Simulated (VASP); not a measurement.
# ReP2 (P6/mmm) in VASP: further runs, part 2 of 2

VASP 6.6.1. Earlier steps stand in the parts before.

## (3) Single point, PBE

This run uses another cell than the first one, of 19.55 Å³/atom.

Contents of INCAR:

```
SYSTEM = ReP2
  PREC = Accurate
  ENCUT = 520
  EDIFF = 1E-6
  ISMEAR = 0
  SIGMA = 0.1
  LREAL = .False.
  LASPH = .True.
  NELM = 100
  ALGO = Normal
  ISIF = 2
  LWAVE = .False.
  LCHARG = .False.
  GGA = PE
  NBANDS = 16
```

Contents of KPOINTS:

```
Automatic mesh
0
Gamma
  6 6 4
  0 0 0
```

Contents of POSCAR:

```
ReP2
1.0
    3.5054732700      0.0000000000      0.0000000000
   -1.7527366300      3.0358289000      0.0000000000
    0.0000000000      0.0000000000      5.5107188900
Re P
1 2
Direct
    0.0000000000      0.0000000000      0.5000000000
    0.0000000000      0.0000000000      0.2078908200
    0.0000000000      0.0000000000      0.7921091800
```

Potentials or basis: VASP PAW PBE potentials, release 64 (Re, P).

The run is started by

```
cat potpaw_PBE.64/Re/POTCAR potpaw_PBE.64/P/POTCAR > POTCAR
mpirun -np 1 vasp_std > vasp.out
```

OUTCAR:

```text
SYSTEM = ReP2
   PREC = Accurate
   ENCUT = 520
   EDIFF = 1E-6
   ISMEAR = 0
   LREAL = .False.
   LASPH = .True.
   NELM = 100
   ISIF = 2
   GGA = PE

 ion  position               nearest neighbor table
   1  0.000  0.000  0.500-   2 1.61   3 1.61
   2  0.000  0.000  0.208-   1 1.61   3 2.29
   3  0.000  0.000  0.792-   1 1.61   2 2.29

  LATTYP: Found a hexagonal cell.
 ALAT       =     3.5054732700
 C/A-ratio  =     1.5720327800

[... 586 lines left out ...]

  FORCE on cell =-STRESS in cart. coord.  units (eV):
  Direction    XX          YY          ZZ          XY          YZ          ZX
  --------------------------------------------------------------------------------------
  -------------------------------------------------------------------------------------
  Total       -3.1562082     -3.1562081    130.3936859     -0.0000000      0.0000000      0.0000000
  in kB      -86.2271459    -86.2271456   3562.3364593     -0.0000001      0.0000000      0.0000000
  external PRESSURE =    1129.9607226 kB  Pullay stress =       0.0000000 kB

 VOLUME and BASIS-vectors are now :
 -----------------------------------------------------------------------------
  energy-cutoff  :      520.00
  volume of cell :       58.65
      direct lattice vectors                 reciprocal lattice vectors
     3.505473270  0.000000000  0.000000000     0.285268186  0.164699664  0.000000000
    -1.752736630  3.035828900  0.000000000     0.000000000  0.329399328  0.000000000
     0.000000000  0.000000000  5.510718890     0.000000000  0.000000000  0.181464528

 POSITION                                       TOTAL-FORCE (eV/Angst)
 -----------------------------------------------------------------------------------
      0.00000      0.00000      2.75536         0.000000      0.000000      0.000000
      0.00000      0.00000      1.14563        -0.000000     -0.000000    -40.938508
      0.00000      0.00000      4.36509         0.000000      0.000000     40.938508
 -----------------------------------------------------------------------------------
    total drift:                               -0.000000     -0.000000     -0.000000

  FREE ENERGIE OF THE ION-ELECTRON SYSTEM (eV)
  ---------------------------------------------------
  free  energy   TOTEN  =        -0.5575979071 eV

  energy  without entropy=       -0.5359203384  energy(sigma->0) =       -0.54675912
```

OSZICAR:

```text
N       E                     dE             d eps       ncg     rms          rms(c)
DAV:   1     0.658365395991E+02    0.65837E+02   -0.71113E+03  1008   0.985E+02
DAV:   2    -0.248187324339E+00   -0.66085E+02   -0.62065E+02  1048   0.216E+02
DAV:   3    -0.230602567118E+01   -0.20578E+01   -0.20203E+01  1104   0.407E+01
DAV:   4    -0.232323015220E+01   -0.17204E-01   -0.17194E-01   840   0.306E+00
DAV:   5    -0.232399477422E+01   -0.76462E-03   -0.76432E-03  1112   0.696E-01    0.537E+01
DAV:   6    -0.916983244799E+00    0.14070E+01   -0.22863E+00  1056   0.345E+01    0.377E+01
DAV:   7    -0.195466877457E+01   -0.10377E+01   -0.41867E+00  1088   0.417E+01    0.123E+01
DAV:   8    -0.592558159867E+00    0.13621E+01   -0.31774E+00  1160   0.448E+01    0.363E+00
DAV:   9    -0.557775619311E+00    0.34783E-01   -0.23582E-01  1024   0.813E+00    0.133E+00
DAV:  10    -0.557644124673E+00    0.13149E-03   -0.11090E-02  1080   0.113E+00    0.202E-01
DAV:  11    -0.557585352035E+00    0.58773E-04   -0.45012E-04  1048   0.595E-01    0.619E-02
DAV:  12    -0.557590573509E+00   -0.52215E-05   -0.62742E-05  1064   0.153E-01    0.392E-02
DAV:  13    -0.557598400026E+00   -0.78265E-05   -0.30211E-05  1056   0.105E-01    0.818E-03
DAV:  14    -0.557597907066E+00    0.49296E-06   -0.16563E-06   728   0.482E-02
   1 F= -.55759791E+00 E0= -.54675912E+00  d E =-.216776E-01
```

stdout:

```text
POSCAR found type information on POSCAR ReP
 POSCAR found :  2 types and       3 ions
 scaLAPACK will be used
 LDA part: xc-table for (Slater+PW92), standard interpolation
 POSCAR, INCAR and KPOINTS ok, starting setup
 FFT: planning ... GRIDC
 FFT: planning ... GRID_SOFT
 FFT: planning ... GRID
 WAVECAR not read
 entering main loop
```

Wall time 26 s (1 thread of Intel Xeon Platinum 8488C (Sapphire Rapids), shared host); peak memory 0.18 GiB.

Results:

```
Free energy            : -0.5576 eV
Pressure               : 113.0 GPa
Largest force          : 40.939 eV/Å
Band gap on the k mesh : zero (an odd number of electrons rules out a gap without spin polarisation)
```

Forces on the atoms (eV/Å):
```
Re    0.000   0.000   0.000
P     0.000   0.000 -40.939
P     0.000   0.000  40.939
```

Levels at points of the mesh, in eV from the Fermi level:
```csv
k point,band 7,band 8,band 9,band 10,band 11,band 12
"(0.00, 0.00, 0.00)",-0.94,-0.94,-0.17,-0.17,6.18,7.28
"(0.50, 0.00, 0.00)",-2.89,-1.26,1.01,1.43,2.75,3.99
"(0.00, 0.00, 0.50)",-0.92,-0.66,0.89,1.47,1.47,3.37
"(0.50, 0.00, 0.50)",-0.51,-0.51,0.42,0.93,1.01,2.41
```

Caveat: atoms lie so close that the PAW spheres overlap strongly, which falsifies energies and pressures; the stress differs along the axes, from -9 to 356 GPa; spin-orbit coupling is left out, which moves the levels of the heavy elements; an odd number of electrons without spin polarisation forces a metal; a magnetic or distorted state may lie lower.

## (4) Relaxation of cell and atoms, PBE

This run uses another cell than the first one, of 19.55 Å³/atom.

Contents of INCAR:

```
ALGO     = Normal         # electronic algorithm
EDIFF    = 1E-6           # SCF threshold, eV
EDIFFG   = -0.04          # ionic threshold
ENCUT    = 600            # plane-wave cutoff, eV
GGA      = PE             # functional
IBRION   = 2              # ionic algorithm
ISIF     = 3              # what is computed and relaxed
ISMEAR   = 0              # smearing method
LASPH    = True           # aspherical terms in the spheres
LCHARG   = False          # write CHGCAR
LREAL    = False          # projectors in reciprocal space
LWAVE    = False          # write WAVECAR
NELM     = 100            # most SCF steps
NSW      = 90             # ionic steps
PREC     = Accurate       # precision mode
SIGMA    = 0.1            # smearing width, eV
```

Contents of KPOINTS:

```
k-points
0
Gamma
  6 6 4
```

POSCAR is that of step 3.

The run is started by

```
cat potpaw_PBE.64/Re/POTCAR potpaw_PBE.64/P/POTCAR > POTCAR
mpirun -np 1 vasp_std > vasp.out
```

Run time: 16 min. Hardware: 1 thread of Intel Xeon Platinum 8488C (Sapphire Rapids), shared host; peak memory 0.22 GiB.

It converged, with:

* Free energy: -21.3452 eV
* Relaxed volume: 15.03 Å³/atom
* Relaxed cell: a = 2.669 Å, b = 2.669 Å, c = 7.308 Å, α = 90.00°, β = 90.00°, γ = 120.00°
* Space group after relaxing (to 0.1 Å): P6/mmm (No. 191)
* Pressure after relaxing: 0.0 GPa
* Largest force after relaxing: 0.007 eV/Å
* Band gap on the k mesh: zero (an odd number of electrons rules out a gap without spin polarisation)

Forces on the atoms (eV/Å):
```
Re   0.000  0.000  0.000
P    0.000  0.000  0.007
P    0.000  0.000 -0.007
```

Stress tensor (GPa, compression positive):
```
-0.04  0.00  0.00
 0.00 -0.04  0.00
 0.00  0.00  0.13
```

Final structure:
```xyz
3
Lattice="2.6691 0.0000 0.0000 -1.3346 2.3115 0.0000 0.0000 0.0000 7.3079" Properties=species:S:1:pos:R:3 pbc="T T T"
Re    0.0000    0.0000    3.6540
P     0.0000    0.0000    6.1451
P     0.0000    0.0000    1.1628
```

Levels at points of the mesh, in eV from the Fermi level:
```csv
k point,band 6,band 7,band 8,band 9,band 10,band 11
"(0.00, 0.00, 0.00)",-1.08,-1.08,1.46,1.93,1.93,5.88
"(0.50, 0.00, 0.00)",-4.42,-2.39,0.48,1.07,2.19,3.16
"(0.00, 0.00, 0.50)",-1.08,-1.08,1.92,1.92,4.97,6.16
"(0.50, 0.00, 0.50)",-3.60,-2.71,-0.71,0.36,2.80,2.84
```

Caveat: the volume moved by over 15 % at a fixed basis, so the end points are rough; the highest band isn't always empty, so the run may have too few bands; spin-orbit coupling is left out, which moves the levels of the heavy elements; an odd number of electrons without spin polarisation forces a metal; a magnetic or distorted state may lie lower.

## (5) Single point, PBE

This run uses another cell than the first one, of 15.17 Å³/atom.

Contents of INCAR:

```
SYSTEM = ReP2
ALGO = Normal
EDIFF = 1E-6
ENCUT = 520
GGA = PE
ISIF = 2
ISMEAR = 0
LASPH = .TRUE.
LCHARG = .FALSE.
LREAL = .FALSE.
LWAVE = .FALSE.
NBANDS = 16
NELM = 60
PREC = Accurate
SIGMA = 0.1
```

Contents of KPOINTS:

```
k-points
0
G
  18 18 6
  0 0 0
```

Contents of POSCAR:

```
ReP2
1.0
    2.6539555973      0.0000000000      0.0000000000
   -1.3269777986      2.2983929678      0.0000000000
    0.0000000000      0.0000000000      7.4619031617
Re P
1 2
Direct
    0.0000000000      0.0000000000      0.5000000000
    0.0000000000      0.0000000000      0.1645698913
    0.0000000000      0.0000000000      0.8354301087
```

The run is started by

```
cat potpaw_PBE.64/Re/POTCAR potpaw_PBE.64/P/POTCAR > POTCAR
mpirun -np 1 vasp_std > vasp.out
```

It took 72 s on 1 thread of Intel Xeon Platinum 8488C (Sapphire Rapids), shared host; peak memory 0.23 GiB.

Results (log left out):

* Free energy: -21.4629 eV
* Pressure: -0.2 GPa
* Largest force: 0.024 eV/Å
* Band gap on the k mesh: zero (an odd number of electrons rules out a gap without spin polarisation)

Forces in eV/Å, atoms in the order of the input:
```
Re   0.000  0.000  0.000
P    0.000  0.000 -0.024
P    0.000  0.000  0.024
```

Stress tensor (GPa, compression positive):
```
-0.43  0.00  0.00
 0.00 -0.43  0.00
 0.00  0.00  0.24
```

Levels at points of the mesh, in eV from the Fermi level:
```tsv
k point	band 4	band 5	band 6	band 7	band 8	band 9	band 10	band 11	band 12	band 13
(0.00, 0.00, 0.00)	-6.26	-2.13	-1.24	-1.24	1.22	1.97	1.97	6.31	6.31	7.93
(0.50, 0.00, 0.00)	-6.61	-5.76	-4.26	-2.69	0.48	1.04	2.51	2.57	3.40	4.52
(0.00, 0.00, 0.50)	-6.80	-4.04	-1.24	-1.24	1.96	1.96	4.63	6.41	6.58	6.58
(0.50, 0.00, 0.50)	-5.89	-5.56	-3.68	-2.52	-1.02	0.40	2.63	3.08	3.85	5.00
```

Caveat: spin-orbit coupling is left out, which moves the levels of the heavy elements; an odd number of electrons without spin polarisation forces a metal; a magnetic or distorted state may lie lower.

## (6) Relaxation of cell and atoms, PBE

Contents of INCAR:

```
SYSTEM = ReP2
ALGO = Normal
EDIFF = 1E-6
EDIFFG = -0.01
ENCUT = 600
GGA = PE
IBRION = 2
ISIF = 3
ISMEAR = 0
LASPH = .True.
LCHARG = .False.
LREAL = .False.
LWAVE = .False.
NELM = 80
NSW = 100
PREC = Accurate
SIGMA = 0.1
```

Contents of KPOINTS:

```
k-points
0
Gamma
  18 18 6
  0 0 0
```

Contents of POSCAR:

```
ReP2
1.0
    2.6704879662      0.0000000000      0.0000000000
   -1.3352439831      2.3127104192      0.0000000000
    0.0000000000      0.0000000000      7.3162295040
Re P
1 2
Direct
    0.0000000000      0.0000000000      0.5000000000
    0.0000000000      0.0000000000      0.1593535265
    0.0000000000      0.0000000000      0.8406464735
```

Potentials or basis: VASP PAW PBE potentials, release 64 (Re, P).

The run is started by

```
cat potpaw_PBE.64/Re/POTCAR potpaw_PBE.64/P/POTCAR > POTCAR
mpirun -np 1 vasp_std > vasp.out
```

Run time: 6.1 min. Hardware: 1 thread of Intel Xeon Platinum 8488C (Sapphire Rapids), shared host; peak memory 0.26 GiB.

It converged, with:

```yaml
Free_energy: -21.4641 eV
Relaxed_volume: 15.15 Å³/atom
Relaxed_cell: a = 2.652 Å, b = 2.652 Å, c = 7.466 Å, α = 90.00°, β = 90.00°, γ = 120.00°
Space_group_after_relaxing_to_0.1_Å: P6/mmm (No. 191)
Energy_gained_by_relaxing: 8.0 meV/atom
Ionic_steps: 9
Pressure_after_relaxing: 0.0 GPa
```

Stress tensor (GPa, compression positive):
```
-0.01  0.00  0.00
 0.00 -0.01  0.00
 0.00  0.00 -0.09
```

Step by step:
| step | energy change (eV) | largest force (eV/Å) | pressure (GPa) | volume (Å³) |
| --- | --- | --- | --- | --- |
| 1 | 0.0000 | 0.1334 | -0.79 | 45.19 |
| 2 | -0.0077 | 0.2530 | 2.22 | 44.68 |
| 3 | -0.0152 | 0.2010 | 0.89 | 44.89 |
| 4 | -0.0196 | 0.1941 | -0.34 | 45.33 |
| 5 | -0.0204 | 0.1854 | -1.04 | 45.58 |
| 6 | -0.0231 | 0.1012 | -0.60 | 45.54 |
| 7 | -0.0241 | 0.0077 | -0.15 | 45.50 |
| 8 | -0.0241 | 0.0005 | -0.12 | 45.50 |
| 9 | -0.0241 | 0.0005 | -0.04 | 45.46 |

Final structure:
```
CELL_PARAMETERS angstrom
2.65169 0.00000 0.00000
-1.32584 2.29643 0.00000
0.00000 0.00000 7.46602
ATOMIC_POSITIONS crystal
Re 0.00000 0.00000 0.50000
P 0.00000 0.00000 0.16432
P 0.00000 0.00000 0.83568
```

Levels at points of the mesh, in eV from the Fermi level:
| k point | band 4 | band 5 | band 6 | band 7 | band 8 | band 9 | band 10 | band 11 | band 12 |
| --- | --- | --- | --- | --- | --- | --- | --- | --- | --- |
| (0.00, 0.00, 0.00) | -6.27 | -2.15 | -1.25 | -1.25 | 1.19 | 1.98 | 1.98 | 6.33 | 6.33 |
| (0.50, 0.00, 0.00) | -6.62 | -5.77 | -4.26 | -2.71 | 0.49 | 1.04 | 2.52 | 2.57 | 3.38 |
| (0.00, 0.00, 0.50) | -6.82 | -4.05 | -1.25 | -1.25 | 1.97 | 1.97 | 4.60 | 6.60 | 6.60 |
| (0.50, 0.00, 0.50) | -5.90 | -5.58 | -3.70 | -2.53 | -1.02 | 0.41 | 2.63 | 3.08 | 3.86 |

Caveat: the highest band isn't always empty, so the run may have too few bands; spin-orbit coupling is left out, which moves the levels of the heavy elements.

## (7) Summary

| task | cell | k mesh | cutoff (eV) | gap on the mesh (eV) | pressure (GPa) | relaxed volume (Å³/atom) | largest force (eV/Å) |
| --- | --- | --- | --- | --- | --- | --- | --- |
| single point | a = 2.670, b = 2.670, c = 7.316 Å, angles 90.0, 90.0, 120.0°, 3 atoms, atomic positions A | 6 × 6 × 4 | 520 | none | -0.3 | - | 0.03 |
| single point | a = 3.505, b = 3.505, c = 5.511 Å, angles 90.0, 90.0, 120.0°, 3 atoms, atomic positions B | 6 × 6 × 4 | 520 | none | 113.0 | - | 40.94 |
| relaxation of cell and atoms | relaxed from a = 3.505, b = 3.505, c = 5.511 Å, angles 90.0, 90.0, 120.0°, 3 atoms, atomic positions B | 6 × 6 × 4 | 600 | none | 0.0 | 15.03 | 0.01 |
| single point | a = 2.654, b = 2.654, c = 7.462 Å, angles 90.0, 90.0, 120.0°, 3 atoms, atomic positions C | 18 × 18 × 6 | 520 | none | -0.2 | - | 0.02 |
| relaxation of cell and atoms | relaxed from a = 2.670, b = 2.670, c = 7.316 Å, angles 90.0, 90.0, 120.0°, 3 atoms, atomic positions A | 18 × 18 × 6 | 600 | - | 0.0 | 15.15 | - |

Alike in all rows: level PBE; potentials or basis VASP PAW PBE potentials, release 64 (Re, P); no spin polarisation; smearing gaussian 0.1 eV.

Caveats: some runs use coarse meshes; spin-orbit coupling is left out, which moves the levels of the heavy elements; an odd number of electrons without spin polarisation forces a metal (at least some runs); a magnetic or distorted state may lie lower (at least some runs); the highest band isn't always empty, so the run may have too few bands (at least some runs); atoms lie so close that the PAW spheres overlap strongly, which falsifies energies and pressures (at least some runs); the stress differs along the axes, from -9 to 356 GPa (at least some runs); the volume moved by over 15 % at a fixed basis, so the end points are rough (at least some runs).

Total energies depend on the potentials used, so only differences within one code and one set of settings carry meaning.

Checking the settings:

The output of one of the VASP runs behind these results (ReP2, PBE, 18×18×6 mesh) holds a warning:

```
Your highest band is occupied at some k-points! Unless you are
performing a calculation for an insulator or semiconductor, without
unoccupied bands, you have included TOO FEW BANDS!! Please increase
the parameter NBANDS in file INCAR to ensure that the highest band
is unoccupied at all k-points. It is always recommended to include
a few unoccupied bands to accelerate the convergence of
molecular-dynamics runs (even for insulators or semiconductors),
since the presence of unoccupied bands improves wavefunction
prediction and helps to suppress 'band-crossings'.
```

With 12 bands the highest one wasn't always empty. A run without an empty band can't tell whether further states should be occupied, and if they should, its results are off.

So the calculation was run again with this line in the INCAR, and nothing else changed:

```
NBANDS = 18
```

The warning no longer appears.

|  | first run | second run |
| --- | --- | --- |
| energy per atom, σ → 0 (eV) | -7.1533 | -7.1533 |
| relaxed volume per atom (Å³) | 15.15 | 15.15 |
| relaxed length of the first cell vector (Å) | 2.652 | 2.652 |
| relaxed length of the third cell vector (Å) | 7.466 | 7.464 |

Here the values hardly move, which could only be known by checking.

Both runs used VASP 6.6.1, the later one in a build with local bug fixes. The second took 9.7 min on one core of an Intel Xeon Platinum 8375C, on a shared host.
